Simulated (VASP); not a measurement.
# Al2GaP3 (P3m1) in VASP: further runs

One composition, Al2GaP3, is run at these levels: PBE; tasks: relaxation of cell and atoms.

Program: VASP 6.6.1. These are calculated values, not measurements. Logs are shortened: lines on timing, memory, paths and dates and some standing lists are left out, and cuts for length are marked.

## (1) The structure

The structure is trigonal, space group P3m1 (No. 156). The conventional cell has a = 3.860 Å, b = 3.860 Å, c = 9.460 Å, α = 90.00°, β = 90.00°, γ = 120.00°. Al (site symmetry 3m) is surrounded by 4 P at 2.36 to 2.37 Å. Around Al (site symmetry 3m) lie 4 P at 2.36 Å. Ga (site symmetry 3m) has 4 P at 2.36 to 2.37 Å as nearest neighbours. P (site symmetry 3m) is surrounded by 3 Al at 2.36 Å and 1 Ga at 2.37 Å. P (site symmetry 3m) is surrounded by 3 Ga at 2.36 Å and 1 Al at 2.36 Å. P (site symmetry 3m) has 4 Al at 2.36 to 2.37 Å as nearest neighbours.

The cell was built by a generator and needn't be a form met in nature.

## (2) Relaxation of cell and atoms, PBE

Contents of INCAR:

```
PREC     = Normal         # precision mode
ENCUT    = 520            # plane-wave cutoff, eV
EDIFF    = 1E-4           # SCF threshold, eV
ISMEAR   = 0              # smearing method
SIGMA    = 0.15           # smearing width, eV
LREAL    = F              # projectors in reciprocal space
LASPH    = T              # aspherical terms in the spheres
NELM     = 60             # most SCF steps
ALGO     = Fast           # electronic algorithm
ISIF     = 3              # what is computed and relaxed
LWAVE    = F              # write WAVECAR
LCHARG   = F              # write CHGCAR
GGA      = PE             # functional
IBRION   = 2              # ionic algorithm
NSW      = 24             # ionic steps
EDIFFG   = -0.08          # ionic threshold
```

Contents of KPOINTS:

```
regular mesh
0
Gamma
  4 4 2
```

Contents of POSCAR:

```
Al2GaP3
1.0
    3.8600000000      0.0000000000      0.0000000000
   -1.9300000000      3.3428580600      0.0000000000
    0.0000000000      0.0000000000      9.4600000000
Al Ga P
2 1 3
Direct
    0.3333333300      0.6666666700      0.3333000000
    0.6666666700      0.3333333300      0.6667000000
    0.0000000000      0.0000000000      0.0000000000
    0.0000000000      0.0000000000      0.2500000000
    0.6666666700      0.3333333300      0.9167000000
    0.3333333300      0.6666666700      0.5833000000
```

Potentials or basis: VASP PAW PBE potentials, release 64 (Al, Ga_d, P).

Command:

```
> cat potpaw_PBE.64/Al/POTCAR potpaw_PBE.64/Ga_d/POTCAR potpaw_PBE.64/P/POTCAR > POTCAR
> mpirun -np 1 vasp_std > vasp.out
```

OUTCAR:

```text
PREC = Normal
   ENCUT = 520
   EDIFF = 1E-4
   ISMEAR = 0
   LREAL = F
   LASPH = T
   NELM = 60
   ISIF = 3
   GGA = PE
   IBRION = 2
   NSW = 24
   EDIFFG = -0.08

 ion  position               nearest neighbor table
   1  0.333  0.667  0.333-   4 2.36   4 2.36   4 2.36   6 2.37
   2  0.667  0.333  0.667-   6 2.36   6 2.36   6 2.36   5 2.37
   3  0.000  0.000  0.000-   5 2.36   5 2.36   5 2.36   4 2.37
   4  0.000  0.000  0.250-   1 2.36   1 2.36   1 2.36   3 2.37
   5  0.667  0.333  0.917-   3 2.36   3 2.36   3 2.36   2 2.37
   6  0.333  0.667  0.583-   2 2.36   2 2.36   2 2.36   1 2.37

  LATTYP: Found a hexagonal cell.
 ALAT       =     3.8600000000
 C/A-ratio  =     2.4507772021

  Lattice vectors:

 A1 = (   3.8600000000,   0.0000000000,   0.0000000000)
 A2 = (  -1.9300000000,   3.3428580600,   0.0000000000)
 A3 = (   0.0000000000,   0.0000000000,   9.4600000000)

Analysis of symmetry for initial positions (statically):
=====================================================================
 Subroutine PRICEL returns:
 Original cell was already a primitive cell.

 Routine SETGRP: Setting up the symmetry group for a
 hexagonal supercell.

 Subroutine GETGRP returns: Found  6 space group operations
 (whereof  6 operations were pure point group operations)
 out of a pool of 24 trial point group operations.

The static configuration has the point symmetry C_3v.

Analysis of symmetry for dynamics (positions and initial velocities):
=====================================================================
 Subroutine PRICEL returns:
 Original cell was already a primitive cell.

 Routine SETGRP: Setting up the symmetry group for a
 hexagonal supercell.

 Subroutine GETGRP returns: Found  6 space group operations
 (whereof  6 operations were pure point group operations)
 out of a pool of 24 trial point group operations.

The dynamic configuration has the point symmetry C_3v.

 Subroutine INISYM returns: Found  6 space group operations
 (whereof  6 operations are pure point group operations),
 and found     1 'primitive' translations

----------------------------------------------------------------------------------------

                                     Primitive cell

  volume of cell :     122.0665

  direct lattice vectors                    reciprocal lattice vectors
     3.860000000  0.000000000  0.000000000     0.259067358  0.149572609  0.000000000
    -1.930000000  3.342858060  0.000000000     0.000000000  0.299145217  0.000000000
     0.000000000  0.000000000  9.460000000     0.000000000  0.000000000  0.105708245

  length of vectors
     3.860000000  3.860000001  9.460000000     0.299145217  0.299145217  0.105708245

  position of ions in fractional coordinates (direct lattice)
     0.333333330  0.666666670  0.333300000
     0.666666670  0.333333330  0.666700000
     0.000000000  0.000000000  0.000000000
     0.000000000  0.000000000  0.250000000
     0.666666670  0.333333330  0.916700000
     0.333333330  0.666666670  0.583300000

  ion indices of the primitive-cell ions
   primitive index   ion index
                 1           1
                 2           2
                 3           3
                 4           4
                 5           5
                 6           6

----------------------------------------------------------------------------------------

 KPOINTS: regular mesh

Automatic generation of k-mesh.
 Grid dimensions read from file:
 generate k-points for:    4    4    2

 Generating k-lattice:

  Cartesian coordinates                     Fractional coordinates (reciprocal lattice)
     0.064766839  0.037393152  0.000000000     0.250000000  0.000000000  0.000000000
     0.000000000  0.074786304  0.000000000     0.000000000  0.250000000  0.000000000
     0.000000000  0.000000000  0.052854123     0.000000000  0.000000000  0.500000000

  Length of vectors
     0.074786304  0.074786304  0.052854123

  Shift w.r.t. Gamma in fractional coordinates (k-lattice)
     0.000000000  0.000000000  0.000000000

 Subroutine IBZKPT returns following result:
 ===========================================

 Found      8 irreducible k-points:

 Following reciprocal coordinates:
            Coordinates               Weight
  0.000000  0.000000  0.000000      1.000000
  0.250000  0.000000  0.000000      6.000000
  0.500000  0.000000  0.000000      3.000000
  0.250000  0.250000  0.000000      6.000000
  0.000000  0.000000  0.500000      1.000000
  0.250000  0.000000  0.500000      6.000000
  0.500000  0.000000  0.500000      3.000000
  0.250000  0.250000  0.500000      6.000000
   k-points           NKPTS =      8   k-points in BZ     NKDIM =      8   number of bands    NBANDS=     21
   number of dos      NEDOS =    301   number of ions     NIONS =      6
   total plane-waves  NPLWV =  31104
   dimension x,y,z NGX =    24 NGY =   24 NGZ =   54
   dimension x,y,z NGXF=    48 NGYF=   48 NGZF=  108
   ions per type =               2   1   3
   NGX,Y,Z   is equivalent  to a cutoff of  10.34, 10.34,  9.49 a.u.
   NGXF,Y,Z  is equivalent  to a cutoff of  20.67, 20.67, 18.98 a.u.
 SYSTEM =  unknown system
   PREC   = normal    normal or accurate (medium, high low for compatibility)
   ISTART =      0    job   : 0-new  1-cont  2-samecut
   ICHARG =      2    charge: 1-file 2-atom 10-const
   ISPIN  =      1    spin polarized calculation?
   LNONCOLLINEAR =      F non collinear calculations
   LSORBIT =      F    spin-orbit coupling
   LASPH  =      T    aspherical Exc in radial PAW
   ENCUT  =  520.0 eV  38.22 Ry    6.18 a.u.   7.18  7.18 17.59*2*pi/ulx,y,z
   NELM   =     60;   NELMIN=  2; NELMDL= -5     # of ELM steps
   EDIFF  = 0.1E-03   stopping-criterion for ELM
   LREAL  =      F    real-space projection
   EDIFFG = -.8E-01   stopping-criterion for IOM
   NSW    =     24    number of steps for IOM
   IBRION =      2    ionic relax: 0-MD 1-quasi-New 2-CG
   NFREE  =      1    steps in history (QN), initial steepest desc. (CG)
   ISIF   =      3    stress and relaxation
   ISYM   =      2    0-nonsym 1-usesym 2-fastsym
   POTIM  = 0.5000    time-step for ionic-motion
   TEBEG  =    0.0;   TEEND  =   0.0 temperature during run
   PSTRESS=    0.0 pullay stress
   NELECT =      34.0000    total number of electrons
   NUPDOWN=      -1.0000    fix difference up-down
   EMIN   =  10.00;   EMAX   =-10.00  energy-range for DOS
   EFERMI =   0.00;   METHOD = LEGACY
   ISMEAR =     0;   SIGMA  =   0.15  broadening in eV -4-tet -1-fermi 0-gaus
   EFERMI_NEDOS =   21; number of points for ismear=-14 and -15
   IALGO  =     68    algorithm
   IMIX   =      4    mixing-type and parameters
     AMIX     =   0.40;   BMIX     =  1.00
     AMIX_MAG =   1.60;   BMIX_MAG =  1.00
  volume/ion in A,a.u.               =      20.34       137.29
  Fermi-wavevector in a.u.,A,eV,Ry     =   1.069143  2.020387 15.552359  1.143066
  Thomas-Fermi vector in A             =   2.204813
   LORBIT       =      0    0 simple, 1 ext, 2 COOP (PROOUT), +10 PAW based schemes
   GGA     = PE    functional components
   LHFCALC =     F    Hartree Fock is set to
   AEXX    =    0.0000 exact exchange contribution
   IVDW    =     0    specifies the selected vdW correction
   LEPSILON=     F    determine dielectric tensor
   LRPA    =     F    only Hartree local field effects (RPA)
 conjugate gradient relaxation of ions
 non-spin polarized calculation
 RMM-DIIS sequential band-by-band and
 Gauss-broadening in eV      SIGMA  =   0.15
  energy-cutoff  :      520.00
  volume of cell :      122.07
 maximum number of plane-waves:      3304
   NGX = 15   NGY = 15   NGZ = 35

--------------------------------------- Ionic step        1  -------------------------------------------

 number of electron      33.9999945 magnetization

 Free energy of the ion-electron system (eV)
  ---------------------------------------------------
  ext. energy  EPLUGINS =         0.00000000
  ---------------------------------------------------
  free energy    TOTEN  =       -29.68604770 eV

  energy without entropy =      -29.68604770  energy(sigma->0) =      -29.68604770

------------------------ aborting loop because EDIFF is reached ----------------------------------------

  FORCE on cell =-STRESS in cart. coord.  units (eV):
  Direction    XX          YY          ZZ          XY          YZ          ZX
  --------------------------------------------------------------------------------------
  -------------------------------------------------------------------------------------
  Total        1.9385546      1.9385546      1.1594800     -0.0000000     -0.0000000      0.0000000
  in kB       25.4444022     25.4444022     15.2186964     -0.0000000     -0.0000000      0.0000000
  external PRESSURE =      22.0358336 kB  Pullay stress =       0.0000000 kB
[... 145 lines left out ...]
  energy  without entropy=      -29.7112914328  energy(sigma->0) =      -29.71129143

--------------------------------------- Ionic step        5  -------------------------------------------

 number of electron      33.9999942 magnetization

 Free energy of the ion-electron system (eV)
  ---------------------------------------------------
  ext. energy  EPLUGINS =         0.00000000
  ---------------------------------------------------
  free energy    TOTEN  =       -29.71188154 eV

  energy without entropy =      -29.71188154  energy(sigma->0) =      -29.71188154

 E-fermi :   5.0308     XC(G=0):  -9.2736

 val. band max:        4.3403174539   @ k =   0.0000   0.0000   0.0000
 cond. band min:       5.9544436327   @ k =   0.5000   0.0000   0.0000
 fundamental gap:      1.6141261788
 Fermi energy:         5.0307831411

 k-point     1 :       0.0000    0.0000    0.0000
  band No.  band energies     occupation
      1      -9.9569      2.00000
      2      -9.9037      2.00000
      3      -9.9037      2.00000
      4      -9.8310      2.00000
      5      -9.8310      2.00000
      6      -7.3464      2.00000
[... 214 lines left out ...]
  FREE ENERGIE OF THE ION-ELECTRON SYSTEM (eV)
  ---------------------------------------------------
  free  energy   TOTEN  =       -29.7118815427 eV

  energy  without entropy=      -29.7118815427  energy(sigma->0) =      -29.71188154

 reached required accuracy - stopping structural energy minimisation
```

It took 48 s on 1 thread of Intel Xeon Platinum 8259CL at 2.50GHz (Skylake/Cascade Lake), shared host; peak memory 0.18 GiB.

Results:

- Free energy: -29.7119 eV
- Relaxed volume: 20.99 Å³/atom
- Relaxed cell: a = 3.906 Å, b = 3.906 Å, c = 9.528 Å, α = 90.00°, β = 90.00°, γ = 120.00°
- Space group after relaxing (to 0.05 Å): P3m1 (No. 156)
- Energy gained by relaxing: 4.3 meV/atom
- Ionic steps: 5
- Pressure after relaxing: -0.2 GPa
- Largest force after relaxing: 0.079 eV/Å
- Band gap on the k mesh: 1.61 eV, indirect (least direct gap 1.93 eV)

Forces on the atoms (eV/Å):
```
Al   0.000  0.000 -0.044
Al   0.000  0.000 -0.056
Ga   0.000  0.000 -0.019
P    0.000  0.000  0.079
P    0.000  0.000 -0.009
P    0.000  0.000  0.049
```

The path:
```csv
step,energy change (eV),largest force (eV/Å),pressure (GPa),volume (Å³)
1,0.0000,0.0982,2.20,122.07
2,-0.0213,0.0804,-1.20,127.08
3,-0.0262,0.0751,0.83,125.57
4,-0.0252,0.0810,-0.72,126.19
5,-0.0258,0.0795,-0.17,125.91
```

Final structure:
```
Al Ga P
1.0
     3.90636    0.00000    0.00000
    -1.95318    3.38301    0.00000
     0.00000    0.00000    9.52796
Al Ga P
2 1 3
Direct
  0.33333 0.66667 0.33310
  0.66667 0.33333 0.66677
  0.00000 0.00000 0.00008
  0.00000 0.00000 0.25029
  0.66667 0.33333 0.91631
  0.33333 0.66667 0.58345
```

Levels at points of the mesh, in eV from the valence-band top:
```csv
k point,band 13,band 14,band 15,band 16,band 17,band 18,band 19,band 20,band 21
"(0.00, 0.00, 0.00)",-0.68,-0.68,-0.02,0.00,0.00,1.93,2.71,2.86,4.25
"(0.50, 0.00, 0.00)",-2.25,-2.21,-2.07,-1.36,-1.28,1.61,2.17,3.03,3.14
"(0.00, 0.00, 0.50)",-0.91,-0.43,-0.43,-0.17,-0.17,2.06,2.95,3.26,4.68
"(0.50, 0.00, 0.50)",-2.82,-2.01,-1.96,-0.88,-0.87,2.06,2.18,2.41,3.74
```

Caveat: the k mesh is coarse (spacing up to 0.47 Å⁻¹), so the values aren't converged; the relaxation stopped at a loose force limit of 0.08 eV/Å, so its end isn't a converged minimum. A hybrid or GW would open this gap; PBE tends to underestimate it.

## (3) Relaxation of cell and atoms, PBE

This run uses another cell than the first one, of 16.28 Å³/atom, 0.800 times its volume.

INCAR is that of step 2.

KPOINTS is that of step 2.

Contents of POSCAR:

```
Al2GaP3
1.0
    3.5834826800      0.0000000000      0.0000000000
    0.0000000000      3.5834826800      0.0000000000
    0.0000000000      0.0000000000      7.6076845400
Al Ga P
2 1 3
Direct
    0.5000000000      0.5000000000      0.7286009800
    0.0000000000      0.0000000000      0.2702390000
    0.0000000000      0.0000000000      0.6251500200
    0.5000000000      0.0000000000      0.9985610200
    0.0000000000      0.5000000000      0.9985610200
    0.5000000000      0.5000000000      0.3788870000
```

Potentials or basis: VASP PAW PBE potentials, release 64 (Al, Ga_d, P).

Command:

```
> cat potpaw_PBE.64/Al/POTCAR potpaw_PBE.64/Ga_d/POTCAR potpaw_PBE.64/P/POTCAR > POTCAR
> mpirun -np 1 vasp_std > vasp.out
```

Run time: 83 s. Hardware: 1 thread of Intel Xeon Platinum 8259CL at 2.50GHz (Skylake/Cascade Lake), shared host; peak memory 0.16 GiB.

The run converged. Its results:

```yaml
Free_energy: -25.9195 eV
Relaxed_volume: 16.25 Å³/atom
Relaxed_cell: a = 3.560 Å, b = 3.560 Å, c = 7.697 Å, α = 90.00°, β = 90.00°, γ = 90.00°
Space_group_after_relaxing_to_0.05_Å: P4mm (No. 99)
Energy_gained_by_relaxing: 30.3 meV/atom
Ionic_steps: 12
Pressure_after_relaxing: -0.1 GPa
Largest_force_after_relaxing: 0.071 eV/Å
```

Forces on the atoms (eV/Å):
```
Al   0.000  0.000  0.025
Al   0.000  0.000 -0.071
Ga   0.000  0.000  0.020
P    0.000  0.000 -0.007
P    0.000  0.000 -0.007
P    0.000  0.000  0.040
```

Stress tensor (GPa, compression positive):
```
 0.21  0.00  0.00
 0.00  0.21  0.00
 0.00  0.00 -0.59
```

The path:
| step | energy change (eV) | largest force (eV/Å) | pressure (GPa) | volume (Å³) |
| --- | --- | --- | --- | --- |
| 1 | 0.0000 | 0.7884 | 0.16 | 97.69 |
| 2 | -0.0380 | 0.5884 | -0.15 | 97.93 |
| 3 | -0.0948 | 0.7421 | -1.09 | 98.63 |
| 4 | -0.1172 | 0.7341 | -0.69 | 98.07 |
| 5 | -0.1417 | 0.7163 | -0.26 | 97.25 |
| 6 | -0.1524 | 0.6809 | 1.33 | 95.61 |
| 7 | -0.1550 | 0.6814 | 1.24 | 96.11 |
| 8 | -0.1775 | 0.2293 | 0.02 | 97.08 |
| 9 | -0.1784 | 0.1513 | 0.12 | 97.25 |
| 10 | -0.1775 | 0.0309 | -0.27 | 97.60 |
| 11 | -0.1785 | 0.1095 | 0.09 | 97.34 |
| 12 | -0.1816 | 0.0709 | -0.06 | 97.53 |

Final structure:
```xyz
6
Lattice="3.5597 0.0000 0.0000 0.0000 3.5597 0.0000 0.0000 0.0000 7.6967" Properties=species:S:1:pos:R:3 pbc="T T T"
Al    1.7798    1.7798    5.7167
Al    0.0000    0.0000    1.9878
Ga    0.0000    3.5597    4.5482
P     1.7798    0.0000    0.0123
P     3.5597    1.7798    0.0123
P     1.7798    1.7798    3.1160
```

Levels at points of the mesh, in eV from the Fermi level:
| k point | band 13 | band 14 | band 15 | band 16 | band 17 | band 18 | band 19 | band 20 | band 21 |
| --- | --- | --- | --- | --- | --- | --- | --- | --- | --- |
| (0.00, 0.00, 0.00) | -3.16 | -1.70 | -1.70 | -1.43 | 0.11 | 0.94 | 1.47 | 1.47 | 2.32 |
| (0.50, 0.00, 0.00) | -2.13 | -2.11 | -1.80 | -0.78 | -0.35 | -0.32 | -0.25 | 0.67 | 2.83 |
| (0.50, 0.50, 0.00) | -5.23 | -4.24 | -4.24 | -3.93 | -2.78 | 0.63 | 0.63 | 0.64 | 2.26 |
| (0.00, 0.00, 0.50) | -2.00 | -1.87 | -1.87 | -0.64 | 0.01 | 1.31 | 2.48 | 2.48 | 2.56 |
| (0.50, 0.00, 0.50) | -4.40 | -2.11 | -2.10 | -0.49 | -0.45 | -0.34 | 1.74 | 2.48 | 2.84 |
| (0.50, 0.50, 0.50) | -5.75 | -3.17 | -2.75 | -2.75 | -1.45 | -1.45 | -1.42 | -1.17 | -0.20 |

Caveat: the k mesh is coarse (spacing up to 0.44 Å⁻¹), so the values aren't converged; the bands computed are all filled at some k points, so no gap is given; the relaxation stopped at a loose force limit of 0.08 eV/Å, so its end isn't a converged minimum.

[end of part 1 of 2]

Refining the calculation:

There is a warning in the output of one of the VASP runs behind these results (Al2GaP3, PBE, 4×4×2 mesh):

```
Your highest band is occupied at some k-points! Unless you are
performing a calculation for an insulator or semiconductor, without
unoccupied bands, you have included TOO FEW BANDS!! Please increase
the parameter NBANDS in file INCAR to ensure that the highest band
is unoccupied at all k-points. It is always recommended to include
a few unoccupied bands to accelerate the convergence of
molecular-dynamics runs (even for insulators or semiconductors),
since the presence of unoccupied bands improves wavefunction
prediction and helps to suppress 'band-crossings'.
```

With 21 bands the highest one wasn't always empty. A run without an empty band can't tell whether further states should be occupied, and if they should, its results are off.

The run was repeated with this line in the INCAR, all else as before:

```
NBANDS = 30
```

The warning no longer appears.

|  | first run | second run |
| --- | --- | --- |
| energy per atom, σ → 0 (eV) | -4.3187 | -4.3189 |
| relaxed volume per atom (Å³) | 16.25 | 16.25 |
| relaxed length of the first cell vector (Å) | 3.560 | 3.567 |
| relaxed length of the third cell vector (Å) | 7.697 | 7.660 |

Here the values hardly move, which could only be known by checking.

Both runs used VASP 6.6.1, the later one in a build with local bug fixes. The second took 67 s on one core of an Intel Xeon Platinum 8375C, on a shared host.
